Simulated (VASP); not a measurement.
Write the native input for VASP 6.6.1 that does the following.

- Task: relaxation of cell and atoms
- Functional: RPBE
- Potentials or basis: VASP PAW PBE potentials, release 64 (Si)
- Cutoff: 600 eV
- k mesh: 13 × 13 × 4
- Occupations: fermi-dirac, width 0.1 eV
- Spin: no spin polarisation
- Dipole correction: no
- Further INCAR settings: ALGO = Normal; EDIFF = 1e-06; IBRION = 2; EDIFFG = -0.01; NSW = 80; ISIF = 3

The structure of Si lies in POSCAR:

```
Si
1.0
    2.7691764586      0.0000000000      0.0000000000
   -1.3845882293      2.3981771607      0.0000000000
    0.0000000000      0.0000000000      9.0441303138
Si
4
Direct
    0.0000000000      0.0000000000      0.0000000000
    0.0000000000      0.0000000000      0.5000000000
    0.3333333333      0.6666666667      0.2500000000
    0.6666666667      0.3333333333      0.7500000000
```

This isn't the form of Si at room conditions, which is diamond.

One way to write it, as run:

INCAR

```
SYSTEM = Si
PREC = Accurate
ENCUT = 600
EDIFF = 1E-6
ISMEAR = -1
SIGMA = 0.1
LREAL = .FALSE.
LASPH = .TRUE.
NELM = 80
ALGO = Normal
ISIF = 3
LWAVE = .FALSE.
LCHARG = .FALSE.
GGA = RP
IBRION = 2
NSW = 80
EDIFFG = -0.01
```

KPOINTS

```
regular mesh
0
G
  13 13 4
  0 0 0
```

Potentials or basis: VASP PAW PBE potentials, release 64 (Si).

Run with:

```sh
$ cat potpaw_PBE.64/Si/POTCAR > POTCAR
$ mpirun -np 1 vasp_std > vasp.out
```

Results of the run:

| Property | Result |
| --- | --- |
| Relaxed volume | 14.53 Å³/atom |
| Relaxed cell | a = 2.724 Å, b = 2.724 Å, c = 9.041 Å, α = 90.00°, β = 90.00°, γ = 120.00° |
| Space group after relaxing (to 0.1 Å) | P6_3/mmc (No. 194) |
| Energy gained by relaxing | 4.6 meV/atom |
| Ionic steps | 6 |
| Pressure after relaxing | 0.1 GPa |

Caveat: the highest band isn't always empty, so the run may have too few bands; the PAW data sets were made with another functional, which shifts forces and pressure a little.

Wall time 110 s on 1 thread of Intel(R) Xeon(R) Platinum 8375C CPU @ 2.90GHz (Ice Lake) (shared host), peak memory 0.21 GiB.

Refining the calculation:

The output of the VASP run above holds a warning:

```
Your highest band is occupied at some k-points! Unless you are
performing a calculation for an insulator or semiconductor, without
unoccupied bands, you have included TOO FEW BANDS!! Please increase
the parameter NBANDS in file INCAR to ensure that the highest band
is unoccupied at all k-points. It is always recommended to include
a few unoccupied bands to accelerate the convergence of
molecular-dynamics runs (even for insulators or semiconductors),
since the presence of unoccupied bands improves wavefunction
prediction and helps to suppress 'band-crossings'.
```

With 12 bands the highest one wasn't always empty. A run without an empty band can't tell whether further states should be occupied, and if they should, its results are off.

So the calculation was run again with this line in the INCAR, and nothing else changed:

```
NBANDS = 18
```

The warning no longer appears.

|  | first run | second run |
| --- | --- | --- |
| relaxed volume per atom (Å³) | 14.53 | 14.53 |
| relaxed length of the first cell vector (Å) | 2.724 | 2.724 |
| relaxed length of the third cell vector (Å) | 9.041 | 9.041 |

Here the values hardly move, which could only be known by checking.

Both runs used VASP 6.6.1, the later one in a build with local bug fixes. The second took 88 s on one core of an Intel Xeon 6975P-C, on a shared host.
